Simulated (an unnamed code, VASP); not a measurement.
# Er: VASP beside the unnamed code, part 2 of 2

One calculation is typed for both programs; each brings its own data sets and cutoff. How far apart do they land? The cell is taken from a series of VASP runs on this material, whose earlier steps may have relaxed, scaled or displaced it; both programs get it as it stands.

VASP 6.6.1 and the unnamed code.

So far: The starting structure; VASP: single point, PBE with D3(BJ), DFT+U.

In doubt: a part-filled 4f shell, where there is one, can sit in one of many states, so energies may not be the lowest and differences between runs may mislead; derivatives with an open 4f shell can jump between states, which bears on forces and vibrations.

## 3. The unnamed code: single point, PBE with D3(BJ), DFT+U

Level of this step: the unnamed code beside VASP: Kohn-Sham DFT, plane waves, PBE with D3(BJ), DFT+U (unnamed code).

The unnamed code runs on its default PAW (the set named soft_2) files.

The same cell, functional, mesh and smearing now go to the unnamed code, which takes its cutoff from its data sets.

Contents of input.yaml:

```yaml
crystal:
  lattice:
    - [3.5588, 0.0, 0.0]
    - [-1.7794, 3.082011207, 0.0]
    - [0.0, 0.0, 5.5874]
  atoms:
    - { symbol: Er, position: [0.3333333333, 0.6666666667, 0.25], spin: 3.0 }
    - { symbol: Er, position: [0.6666666667, 0.3333333333, 0.75], spin: -3.0 }
hamiltonian:
  xc: pbe
  pseudopotentials: { kind: paw }
  dispersion: d3bj
  hubbard: { sites: [{ species: Er, l: f, u_eff: 6.0 }] }
magnetization:
  spin_polarized: true
kpoints:
  mp_grid: { grid: [7, 7, 4] }
scf:
  occupations: { method: methfessel_paxton, width: 0.2 }
  n_extra_bands: 9
output:
  forces: true
  stress: true
  eigenvalues: true
```

Launch:

```sh
$ dft run input.yaml --threads 2 --pin off --max-ram 4608MiB --backend cpu --events-out ev --progress --plain --runs-dir out
```

Numbers of over 12 decimals in the logs are rounded to 6 here.

Output:

```text
Er: projections on atomic orbitals take those of the free atom [Kr 4d10] 4f12 5s2 5p6 5d0 6s2, of charge +0.00 (hamiltonian.pseudopotentials.projection_atoms); the dataset's partial waves leave at most 1.3e-4 of an orbital's norm unspanned inside its sphere
scf.n_extra_bands = 9 over 22 filled bands (N_el = 44.0): the run solves 31 bands
Engine: dft, aarch64-unknown-linux-gnu
Pseudopotentials: kind: paw
Pseudopotential: Er, paw, valence charge 22, recommended cutoff 420 eV (normal), Er.paw
Functional definition: PBE
  parameter kappa = 0.804
  parameter beta = 0.066725
  exchange = pbe_x(kappa = kappa, mu = beta*pi^2/3)
  correlation = pbe_c(beta = beta)
Crystal: 2 atoms, lattice volume = 61.284 Å³
Basis set: ecut = 420 eV, 1177 PW (Γ), exchange–correlation on 48×48×80 points (8 copies of the dense FFT grid, shifted against one another)
Bands: 31, of which v1, the nominal top of the filled ones, is band 22 counted from 1 (21 counted from 0)
Symmetry: 12 space group operations
Space group: P-6m2 (ITA 187), of the structure as read, at distance tolerance 3.9e-5 Å
Magnetic group: BNS 194.267 (UNI 1497), of the structure as read, at distance tolerance 3.9e-5 Å
k-points: 24 of 196 (time reversal used)
Non-local potential: Er, projectors of the file, l = 0: 3, l = 1: 2, l = 2: 2, l = 3: 3
PAW form: soft (Blöchl's): semilocal exchange-correlation on the pseudo side does not see the compensation charge
PAW one-centre angular grid: Er, 590 points (default); XC on 64 Gauss nodes
Initial density: superposition of atomic densities (chi_scale 0.1, normalization cell)
Starting magnetic order: antiferromagnet; an inversion exchanges its spin sublattices: spin-degenerate at every k-point
Initial wavefunctions: pseudopotential atomic-orbital guess
Functional: x = pbe(κ = 0.804, μ = 0.219515), c = pbe(β = 0.066725)
SCF iter   1: F=—  HF=-24172.207113 eV  |F-HF|=—  |Δ(HF+E_count)|=         —  Δρ=6.84e-2 (↑6.84e-2 ↓6.42e-2)  dr2=4.70e0  dr2_m=1.12e0  M=-0.036 μB ∫|m|=6.136 μB  β_m=0.30  ethr=3.10e-3  ⟨swp⟩=5.4  Hψ=5547  notcnv=0
preconditioner: auto → Kerker (q_TF=auto, 2.582 Å⁻¹)  [metal: Δε(μ)=0.118 eV  Ē_g=11.287 eV  σ=0.200 eV  W_gap=0.47  n_scr=22 (ndim 8)  ℏωp=30.0 eV  f_vac=0.000  D(μ)=3.04/eV (n_scr^D=22)]
spin=Collinear: Kerker preconditioning applied to the charge; magnetization (m = ρ↑ − ρ↓) channel mixes plain (no charge-response kernel on spin).
SCF iter   2: F=—  HF=-24172.517228 eV  |F-HF|=—  |Δ(HF+E_count)|=   3.10e-1  Δρ=4.68e-2 (↑4.68e-2 ↓4.56e-2)  dr2=1.87e0  dr2_m=7.34e-1  M=-0.021 μB ∫|m|=6.230 μB  β_m=0.54  ethr=3.10e-3  ⟨swp⟩=2.2  Hψ=3145  notcnv=0
SCF iter   3: F=—  HF=-24173.611418 eV  |F-HF|=—  |Δ(HF+E_count)|=    1.09e0  Δρ=1.73e-2 (↑1.57e-2 ↓1.73e-2)  dr2=5.94e-1  dr2_m=3.15e-2  M=-0.005 μB ∫|m|=6.295 μB  β_m=0.54  ethr=3.10e-3  ⟨swp⟩=2.0  Hψ=2484  notcnv=0
SCF iter   4: F=—  HF=-24173.401090 eV  |F-HF|=—  |Δ(HF+E_count)|=   2.10e-1  Δρ=4.36e-3 (↑4.36e-3 ↓4.15e-3)  dr2=3.55e-2  dr2_m=3.41e-3  M=-0.005 μB ∫|m|=6.342 μB  β_m=0.77  ethr=1.35e-3  ⟨swp⟩=2.0  Hψ=2896  notcnv=0  defer=1
SCF iter   5: F=—  HF=-24173.446081 eV  |F-HF|=—  |Δ(HF+E_count)|=   4.50e-2  Δρ=2.18e-3 (↑1.28e-3 ↓2.18e-3)  dr2=5.39e-3  dr2_m=8.47e-4  M=-0.006 μB ∫|m|=6.359 μB  β_m=0.87  ethr=8.07e-5  ⟨swp⟩=2.0  Hψ=3165  notcnv=0
SCF iter   6: F=—  HF=-24173.453337 eV  |F-HF|=—  |Δ(HF+E_count)|=   7.26e-3  Δρ=1.37e-3 (↑1.05e-3 ↓1.37e-3)  dr2=8.10e-4  dr2_m=6.83e-4  M=0.002 μB ∫|m|=6.387 μB  β_m=0.76  ethr=1.23e-5  ⟨swp⟩=2.4  Hψ=2807  notcnv=0
SCF iter   7: F=—  HF=-24173.449397 eV  |F-HF|=—  |Δ(HF+E_count)|=   3.94e-3  Δρ=1.17e-3 (↑6.93e-4 ↓1.17e-3)  dr2=1.43e-3  dr2_m=1.74e-4  M=0.002 μB ∫|m|=6.366 μB  β_m=0.72  ethr=1.84e-6  ⟨swp⟩=3.1  Hψ=3684  notcnv=0
SCF iter   8: F=—  HF=-24173.448934 eV  |F-HF|=—  |Δ(HF+E_count)|=   4.63e-4  Δρ=5.69e-4 (↑1.99e-4 ↓5.69e-4)  dr2=2.13e-4  dr2_m=5.06e-5  M=0.001 μB ∫|m|=6.368 μB  β_m=0.86  ethr=1.84e-6  ⟨swp⟩=2.0  Hψ=2678  notcnv=0
SCF iter   9: F=—  HF=-24173.448774 eV  |F-HF|=—  |Δ(HF+E_count)|=   1.60e-4  Δρ=2.30e-4 (↑8.08e-5 ↓2.30e-4)  dr2=5.52e-5  dr2_m=9.18e-6  M=0.000 μB ∫|m|=6.370 μB  β_m=0.93  ethr=4.85e-7  ⟨swp⟩=2.0  Hψ=2679  notcnv=0
SCF iter  10: F=—  HF=-24169.417667 eV  |F-HF|=—  |Δ(HF+E_count)|=         —  Δρ=1.19e-1 (↑1.19e-1 ↓1.18e-1)  dr2=1.11e1  dr2_m=4.61e0  M=-0.003 μB ∫|m|=4.141 μB  β_m=0.93  ethr=1.25e-7  ⟨swp⟩=2.0  Hψ=2666  notcnv=0
[...]
Symmetry: 2 space group operations
k-points: 60 of 196 (time reversal used)
Initial density: handed on by an earlier stage of this run
[...]
preconditioner: auto → Kerker (q_TF=auto, 2.582 Å⁻¹)  [metal: Δε(μ)=0.027 eV  Ē_g=13.562 eV  σ=0.200 eV  W_gap=0.11  n_scr=22 (ndim 8)  ℏωp=30.0 eV  f_vac=0.000  D(μ)=3.32/eV (n_scr^D=34)]
spin=Collinear: Kerker preconditioning applied to the charge; magnetization (m = ρ↑ − ρ↓) channel mixes plain (no charge-response kernel on spin).
[...]
SCF 1 converged in 10 iterations: F = -24173.481927 eV  dr2 = 6.99e-9
  greatest PAW one-centre occupation: 0.993 electrons in one spin orbital (limit 2), on the Er atom at site 0 (counted from 0), in its partial waves of l = 3
Initial density: read from a saved state, or passed on in memory by an earlier SCF of this step, an earlier step, the calling program or the single point that the run made first
Starting moments: Σ|m| = 6 μB on 2 of 2 sites; this step starts from the density that it was given
Initial wavefunctions: those read from a saved state, or passed on in memory by an earlier step or the calling program
iter 1 solved again at ethr=2.32e-6 eV; its pass at ethr=3.10e-3 eV (dr2=1.02e-3 eV) is discarded
SCF iter   1: F=—  HF=-24173.539738 eV  |F-HF|=—  |Δ(HF+E_count)|=         —  Δρ=1.00e-3 (↑1.00e-3 ↓1.00e-3)  dr2=1.02e-3  dr2_m=2.87e-4  M=-0.001 μB ∫|m|=6.380 μB  β_m=0.30  ethr=2.32e-6  ⟨swp⟩=1.0  Hψ=15972  notcnv=0
preconditioner: auto → Kerker (q_TF=auto, 2.582 Å⁻¹)  [metal: Δε(μ)=0.021 eV  Ē_g=13.737 eV  σ=0.100 eV  W_gap=0.05  n_scr=22 (ndim 8)  ℏωp=30.0 eV  f_vac=0.000  D(μ)=3.54/eV (n_scr^D=34)]
spin=Collinear: Kerker preconditioning applied to the charge; magnetization (m = ρ↑ − ρ↓) channel mixes plain (no charge-response kernel on spin).
SCF iter   2: F=—  HF=-24173.539620 eV  |F-HF|=—  |Δ(HF+E_count)|=   1.18e-4  Δρ=4.84e-4 (↑4.84e-4 ↓4.84e-4)  dr2=2.13e-4  dr2_m=8.81e-5  M=-0.001 μB ∫|m|=6.382 μB  β_m=0.40  ethr=2.32e-6  ⟨swp⟩=2.0  Hψ=5040  notcnv=0
SCF iter   3: F=—  HF=-24173.539652 eV  |F-HF|=—  |Δ(HF+E_count)|=   3.18e-5  Δρ=3.87e-4 (↑3.87e-4 ↓3.87e-4)  dr2=1.86e-4  dr2_m=4.33e-5  M=-0.001 μB ∫|m|=6.378 μB  β_m=0.48  ethr=4.85e-7  ⟨swp⟩=2.0  Hψ=5995  notcnv=0
SCF iter   4: F=-24173.539629 eV  HF=-24173.539627 eV  |F-HF|=2.42e-6  |Δ(HF+E_count)|=   2.55e-5  Δρ=5.96e-5 (↑5.92e-5 ↓5.96e-5)  dr2=5.93e-6  dr2_m=7.98e-7  M=-0.000 μB ∫|m|=6.374 μB  ethr=2.27e-7  ⟨swp⟩=1.8  Hψ=11736  notcnv=0
SCF 2 converged in 4 iterations: F = -24173.539629 eV  dr2 = 5.93e-6
Symmetry: 1 space group operations
k-points: 99 of 196 (time reversal used)
iter 1 solved again at ethr=1.35e-8 eV; its pass at ethr=2.27e-6 eV (dr2=5.92e-6 eV) is discarded
SCF iter   1: F=—  HF=-24173.539627 eV  |F-HF|=—  |Δ(HF+E_count)|=         —  Δρ=5.95e-5 (↑5.91e-5 ↓5.95e-5)  dr2=5.92e-6  dr2_m=8.04e-7  M=-0.000 μB ∫|m|=6.374 μB  ethr=1.35e-8  ⟨swp⟩=1.8  Hψ=34539  notcnv=0
preconditioner: auto → Kerker (q_TF=auto, 2.582 Å⁻¹)  [metal: Δε(μ)=0.022 eV  Ē_g=13.716 eV  σ=0.100 eV  W_gap=0.06  n_scr=22 (ndim 8)  ℏωp=30.0 eV  f_vac=0.000  D(μ)=3.53/eV (n_scr^D=34)]
spin=Collinear: Kerker preconditioning applied to the charge; magnetization (m = ρ↑ − ρ↓) channel mixes plain (no charge-response kernel on spin).
SCF iter   2: F=—  HF=-24173.539635 eV  |F-HF|=—  |Δ(HF+E_count)|=   8.44e-6  Δρ=1.41e-5 (↑1.40e-5 ↓1.41e-5)  dr2=2.36e-7  dr2_m=6.88e-8  M=-0.000 μB ∫|m|=6.372 μB  ethr=2.27e-6  ⟨swp⟩=2.3  Hψ=28060  notcnv=0
SCF iter   3: F=—  HF=-24173.539635 eV  |F-HF|=—  |Δ(HF+E_count)|=   8.20e-8  Δρ=1.12e-5 (↑9.17e-6 ↓1.12e-5)  dr2=2.54e-7  dr2_m=2.83e-8  M=-0.000 μB ∫|m|=6.372 μB  ethr=1.15e-8  ⟨swp⟩=1.9  Hψ=17772  notcnv=0
SCF iter   4: F=-24173.539635 eV  HF=-24173.539635 eV  |F-HF|=2.03e-9  |Δ(HF+E_count)|=   2.09e-7  Δρ=1.62e-6 (↑1.37e-6 ↓1.62e-6)  dr2=3.16e-9  dr2_m=7.47e-10  M=0.000 μB ∫|m|=6.371 μB  ethr=2.27e-10  ⟨swp⟩=2.1  Hψ=20271  notcnv=0
an SCF along what the orbitals of the run's state read of its open shells (or to have them read: on a GPU, or by another smearing), with 11 of the crystal's symmetry operations given up (99 k-points in place of 24), reached no lower state that the run goes on to. This is no proof of a minimum
this state was not tested for a lower state beside it, because cold or Methfessel-Paxton smearing, or corrected tetrahedra, fill the levels in a way that the test cannot read (fill_not_monotonic; see scf.lower_state_search)
SCF converged after 28 iterations (18 of them in the search for the orbital order of the open f shells)
an eigenvalue changed by more than its tolerance at an iteration that met the thresholds in force, so the SCF went on 1 time: the last check found none over its tolerance
Magnetization: -0.0007 μB (21.9996 up, 22.0004 down)
Absolute magnetization: 6.4023 μB (∫|ρ↑−ρ↓|, with the PAW one-centre terms)
Spin contamination: 3.0708 ħ² per cell (⟨S²⟩ above its minimum at these occupations)
Per-site moments (μB) at R_I (Å): [(3.120199, 1.430516), (-3.120596, 1.430516)]
Free energy (F): -24173.481927 eV
Harris-Foulkes:  -24173.481927 eV  (|F-HF|=4.01e-9)
Internal energy: -24173.477937 eV  (E = F + TS)
E sigma→0 (E₀):  -24173.480929 eV
Entropy (-TS):   -0.003989 eV (-1.995 meV/atom)
Fermi energy:    12.935330 eV
Step filling:    the computed levels leave a gap of 0.0005 eV = 0.0 smearing widths at the electron count; against every level under it full and every level over it empty, smearing changes F+E_penalty+E_count by -3.694 meV and its σ→0 estimate by -2.697 meV
--- Per-component energies (eV) ---
  E_band       = -109.683886
  E_kinetic    = 776.661041
  E_local      = -8932.894609  (includes V_loc(G=0)·N_el)
  E_nonlocal   = 1279.913113
  E_hartree    = 3758.071330
  E_xc         = -400.850566
  E_vxc        = -469.359402  (∫ρ·V_xc dr)
  E_hubbard    = 0.345862  (on-site DFT+U / exact-exchange correction)
  E_vhub       = -65.299659  (the Hubbard potential's part of the band-sum identity)
  E_paw        = -14223.000391  (= ΣΔE_a)
  E_vpaw       = -214.845170  (= ΣTr[D̂ρ^β])
  E_aug_tail   = 0.000001  (compensation charges beyond the density's cutoff)
  E_ewald      = -6431.062788
  E_disp       = -0.660930  (pairwise vdW)
  E_smearing   = -0.003989  (= −TS)
  E_closure    = -0.000000  (closes the sum)
  Σ components = -24173.481927   (vs F -24173.481927, Δ=0.00e0)
--- Forces (eV/Å), atoms counted from 1 ---
  atom   1  Er    -0.00125108     0.00072231     0.00000275
  atom   2  Er     0.00125053    -0.00072199    -0.00000067
  max |Σ_I F_I| component: 2.09e-6 eV/Å
--- Stress (GPa, compression-positive) ---
       -1.853879       0.001708      -0.000006
        0.001708      -1.851907       0.000004
        0.000026      -0.000015      -2.161088
  P = ⅓ Tr σ = -1.9556 GPa (-19.556 kbar)
--- Band table (eV; the first three rows and the last of 120) ---
  k-point 0 ↑: bands = [... 18 lower, 6.3263, 7.5149, 10.7389, 13.5506, 13.6039, 13.6763, 13.9917, 14.8865, ... 5 higher]
  k-point 1 ↑: bands = [... 18 lower, 6.3271, 7.9618, 10.3363, 13.4589, 13.6068, 13.6814, 13.8291, 14.7251, ... 5 higher]
  k-point 2 ↑: bands = [... 18 lower, 6.3276, 8.9942, 9.2629, 13.4092, 13.6148, 13.6861, 14.1118, 14.1778, ... 5 higher]
  k-point 59 ↓: bands = [... 18 lower, 6.3171, 10.6157, 11.5473, 12.4970, 12.9616, 13.6130, 13.6647, 13.6782, ... 5 higher]
Occupation matrices written to <dir>
```

Run time: 4.8 min. Hardware: 2 threads of Arm Neoverse N1, shared host; peak memory 1.2 GiB; 9.4 min of CPU time.

The run ends at a pressure of -1.96 GPa, with forces up to 0.0014 eV/Å.

## 4. Side by side

Known differences besides the potentials themselves: U acts on the PAW sphere in VASP and on atomic orbitals in the unnamed code, so only states and trends compare; the cutoff is 420 eV in the unnamed code and 460 eV in VASP; site moments are counted in spheres of each program's own size. Total energies have different zeros and are not compared.

Compared:

```
          quantity  unnamed  VASP  difference
    pressure (GPa)   -1.96  -1.77       -0.19
moment on Er1 (μB)    3.12   3.06       +0.06
moment on Er2 (μB)   -3.12  -3.06       -0.07
```

VASP's last cycles still show a density residual of 6e-02, so its state may not be settled.

## 5. Outcome

| Item | Value |
| --- | --- |
| difference in moment on Er2 (single point, PBE with D3(BJ), DFT+U) | -0.066 μB |

In words: The difference in moment on Er2 is -0.066 μB (single point, PBE with D3(BJ), DFT+U). How closely two codes agree says nothing of how well the functional describes the real material.

## Going back: the electronic cycle stopped too early

The run discussed here is from an earlier part, so its input isn't shown above.

The electronic cycle of VASP's single point of Er at PBE with D3(BJ)+U with MAGMOM = 3 -3 ended like this:

```text
DAV:  70    -0.814673557250E+01   -0.43131E-05   -0.33661E-06  2828   0.433E-02    0.755E-01
DAV:  71    -0.814673074125E+01    0.48312E-05   -0.37578E-06  2748   0.443E-02    0.584E-01
DAV:  72    -0.814673029863E+01    0.44262E-06   -0.45524E-07  1697   0.143E-02
```

It met EDIFF = 1e-06 eV while the density's residual, rms(c) in the last column, was still 0.058. EDIFF only tests the change in energy from one step to the next, and that can pause while the density is still moving.

The rerun has a tighter EDIFF. Changes to INCAR:

```diff
-EDIFF = 1E-06
+EDIFF = 1E-09
-NELM = 150
+NELM = 300
```

The runs side by side:

| run | EDIFF (eV) | last rms(c) | pressure (GPa) | largest atomic moment (μB) |
| --- | --- | --- | --- | --- |
| first run | 1e-06 | 5.8e-02 | -1.77 | 3.055 |
| the same again | 1e-06 | 3.3e-02 | -0.91 | 3.056 |
| test | 1e-08 | 1.6e-03 | -1.16 | 3.056 |
| rerun | 1e-09 | 1.1e-05 | -1.16 | 3.056 |

The last step of the series changes these results by at most 0.01 GPa and 0.001 μB, which is about how well the rerun is converged in this setting. The first run was on 4 MPI ranks of Intel Xeon 6975P-C (Granite Rapids), shared host. The new runs used another build of VASP 6.6.1, on 4 MPI ranks of AMD EPYC (Zen 4) in a virtual machine, shared host.

The pressure goes from -1.77 to -1.16 GPa. The new values replace the first ones. The other numbers above are still those of the first settings.

Beside the unnamed code, whose run is unchanged (differences are the unnamed code less VASP):

| quantity | unnamed code | VASP, first | VASP, rerun | difference, first | difference, rerun |
| --- | --- | --- | --- | --- | --- |
| pressure (GPa) | -1.96 | -1.77 | -1.16 | -0.19 | -0.79 |

The rerun lies farther from the unnamed code, so this doesn't explain the difference.

[Lines on the potential files, build, host, timing and source positions are cut from VASP's logs without a mark.]

[Logs are printed without paths, hosts, clocks, repeated set-up lines and the standing remarks that a program may print on its own settings, such as how far it seeks lower states.]

[Hosts, paths, dates, database ids (printed as entryN), source tags and the programs' standing remarks are cut or masked in the printed files.]
